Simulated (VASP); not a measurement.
The system is Si3Ge.

```
CELL_PARAMETERS angstrom
2.86987 0.00000 0.00000
-1.43494 2.48538 0.00000
0.00000 0.00000 9.09502
ATOMIC_POSITIONS crystal
Si 0.33333 0.66667 0.75000
Si 0.33333 0.66667 0.25000
Si 0.66667 0.33333 0.50000
Ge 0.66667 0.33333 0.00000
```

```yaml
Program: VASP 6.6.1
Task: relaxation of cell and atoms
Functional: PBE
Potentials_or_basis: VASP PAW PBE potentials, release 64 (Si, Ge_d)
Cutoff: 500 eV
k_mesh: 6 × 6 × 2
Occupations: gaussian, width 0.1 eV
Spin: no spin polarisation
```

At the start: pressure -2.1 GPa; volume 16.22 Å³/atom.

Question: How do energy, volume and symmetry change on relaxing?

Answer: Over 11 steps the energy falls by 29.9 meV/atom and the volume is 15.84 Å³/atom (-2.4 %); space group P-6m2 (No. 187, to 0.1 Å) before and after.

The path:
```csv
step,energy change (eV),largest force (eV/Å),pressure (GPa),volume (Å³)
1,0.0000,0.5502,-2.07,64.87
2,-0.0412,0.5151,0.27,62.92
3,-0.0438,0.4966,1.12,62.31
4,-0.0745,0.3374,1.62,61.95
5,-0.0866,0.1574,2.27,61.59
6,-0.1094,0.1275,-0.04,63.24
7,-0.1121,0.1269,-0.77,63.89
8,-0.1124,0.1192,-1.06,64.16
9,-0.1181,0.0409,-0.60,63.96
10,-0.1182,0.0472,-0.62,63.98
11,-0.1197,0.0064,0.17,63.34
```

Final structure:
```yaml
crystal:
  lattice:
    - [2.82564, 0.00000, 0.00000]
    - [-1.41282, 2.44707, 0.00000]
    - [0.00000, 0.00000, 9.16061]
  atoms:
    - { symbol: Si, position: [0.33333, 0.66667, 0.72962] }
    - { symbol: Si, position: [0.33333, 0.66667, 0.27038] }
    - { symbol: Si, position: [0.66667, 0.33333, 0.50000] }
    - { symbol: Ge, position: [0.66667, 0.33333, 0.00000] }
```

Caveat: the k points lie up to 0.43 Å⁻¹ apart in the final cell; the highest band isn't always empty, so the run may have too few bands.

The PBE cell relaxation behind this (4 atoms in its input) took 2.4 min of wall time on one MPI rank of Intel Xeon Platinum 8488C (Sapphire Rapids). Launch command: `mpirun -np 1 vasp_std > vasp.out`. The host was shared, so the time is rough.

A closer look at the VASP input:

There is a warning in the output of the VASP run above:

```
Your highest band is occupied at some k-points! Unless you are
performing a calculation for an insulator or semiconductor, without
unoccupied bands, you have included TOO FEW BANDS!! Please increase
the parameter NBANDS in file INCAR to ensure that the highest band
is unoccupied at all k-points. It is always recommended to include
a few unoccupied bands to accelerate the convergence of
molecular-dynamics runs (even for insulators or semiconductors),
since the presence of unoccupied bands improves wavefunction
prediction and helps to suppress 'band-crossings'.
```

With 17 bands the highest one wasn't always empty. A run without an empty band can't tell whether further states should be occupied, and if they should, its results are off.

The run was repeated with this line in the INCAR, and nothing else changed:

```
NBANDS = 24
```

The warning no longer appears.

|  | first run | second run |
| --- | --- | --- |
| relaxed volume per atom (Å³) | 15.84 | 15.84 |
| relaxed length of the first cell vector (Å) | 2.826 | 2.826 |
| relaxed length of the third cell vector (Å) | 9.161 | 9.160 |

Here the values hardly move, which could only be known by checking.

Both runs used VASP 6.6.1, the later one in a build with local bug fixes. The second took 137 s on one core of an Intel Xeon 6975P-C, on a shared host.
